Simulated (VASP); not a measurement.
A run of VASP 6.6.1 is set up as follows.

The input POSCAR:

```
PbS
1.0
    2.1126617058      1.2197458045      3.4519162518
   -2.1126617058      1.2197458045      3.4519162518
    0.0000000000     -2.4394916091      3.4519162518
Pb S
1 1
Direct
    0.9805657800      0.9805657800      0.9805657800
    0.4750355500      0.4750355500      0.4750355500
```

File INCAR.step1:

```
PREC = Accurate
ENCUT = 450
EDIFF = 1E-8
ISMEAR = 0
SIGMA = 0.01
LREAL = False
LASPH = True
NELM = 60
ALGO = Normal
LWAVE = True
LCHARG = False
GGA = PE
```

File INCAR.step2:

```
PREC = Accurate
ENCUT = 450
EDIFF = 1E-8
ISMEAR = 0
SIGMA = 0.01
LREAL = False
LASPH = True
NELM = 1
ALGO = Exact
LWAVE = True
LCHARG = False
GGA = PE
NBANDS = 211
LOPTICS = True
ISTART = 1
```

INCAR.step3

```
PREC = Accurate
ENCUT = 450
EDIFF = 1E-8
ISMEAR = 0
SIGMA = 0.01
LREAL = False
LASPH = True
ALGO = EVGW0
LWAVE = False
LCHARG = False
GGA = PE
NELMGW = 1
NBANDS = 211
ENCUTGW = 140
NOMEGA = 50
PRECFOCK = Fast
ISTART = 1
NBANDSGW = 19
```

KPOINTS

```
regular mesh
0
Gamma
  4 4 4
```

Potentials or basis: VASP PAW PBE potentials, release 64 (Pb_d_GW, S_GW).

Run with:

```sh
$ cat potpaw_PBE.64/Pb_d_GW/POTCAR potpaw_PBE.64/S_GW/POTCAR > POTCAR
$ cp INCAR.step1 INCAR
$ mpirun -np 1 vasp_std > vasp.out
$ cp INCAR.step2 INCAR
$ mpirun -np 1 vasp_std > vasp.out
$ cp INCAR.step3 INCAR
$ mpirun -np 1 vasp_std > vasp.out
```

Question: What does it give for the quasiparticle gap?

Answer: 1.40 eV.

Question: Estimate the least direct quasiparticle gap.

Answer: 1.40 eV.

Question: What does it give for the band gap on the k mesh, mean-field level?

Answer: 0.46 eV, direct.

Caveat: the k mesh is coarse (spacing up to 0.46 Å⁻¹), so the values aren't converged; screening cutoff and mesh are small and nothing is extrapolated, so the quasiparticle values aren't converged; spin-orbit coupling is left out, which as a rule narrows the gap of such compounds by several tenths of an eV. A k mesh can miss the band edges.

Follow-up:

The output of the VASP run above holds a warning:

```
Automatic setting of frequency mesh for GW failed. Frequency mesh
properly not suitable for determining QP energies. Consider
increasing number of kpoints.
```

The frequency grid, with NOMEGA = 50 and OMEGAMAX left to VASP, is too coarse for a Kohn–Sham gap of 0.46 eV. The warning speaks of k-points, but it appears when OMEGAMAX/NOMEGA is more than about half the Kohn–Sham gap, and a denser frequency grid ends it on the same k mesh.

The run was repeated with these lines in the INCAR, all else as before:

```
NOMEGA = 144
OMEGAMAX = 30
```

The warning no longer appears. A third run, with NOMEGA = 240, tests whether that is enough.

|  | first run | second run | third run |
| --- | --- | --- | --- |
| quasiparticle gap (eV) | 1.40 | 0.76 | 0.74 |

The coarse grid made the gap 0.64 eV wider than the second run's. Refining further moves it by only 0.02 eV, so about 0.74 eV is the value to keep from these settings. The k mesh, the bands and the response cutoff are unchanged, so this says nothing about their convergence.

All runs used VASP 6.6.1, the later ones in a build with local bug fixes that don't change this comparison. The second took 7.1 min on one core of an Intel Xeon 6975P-C, on a shared host.
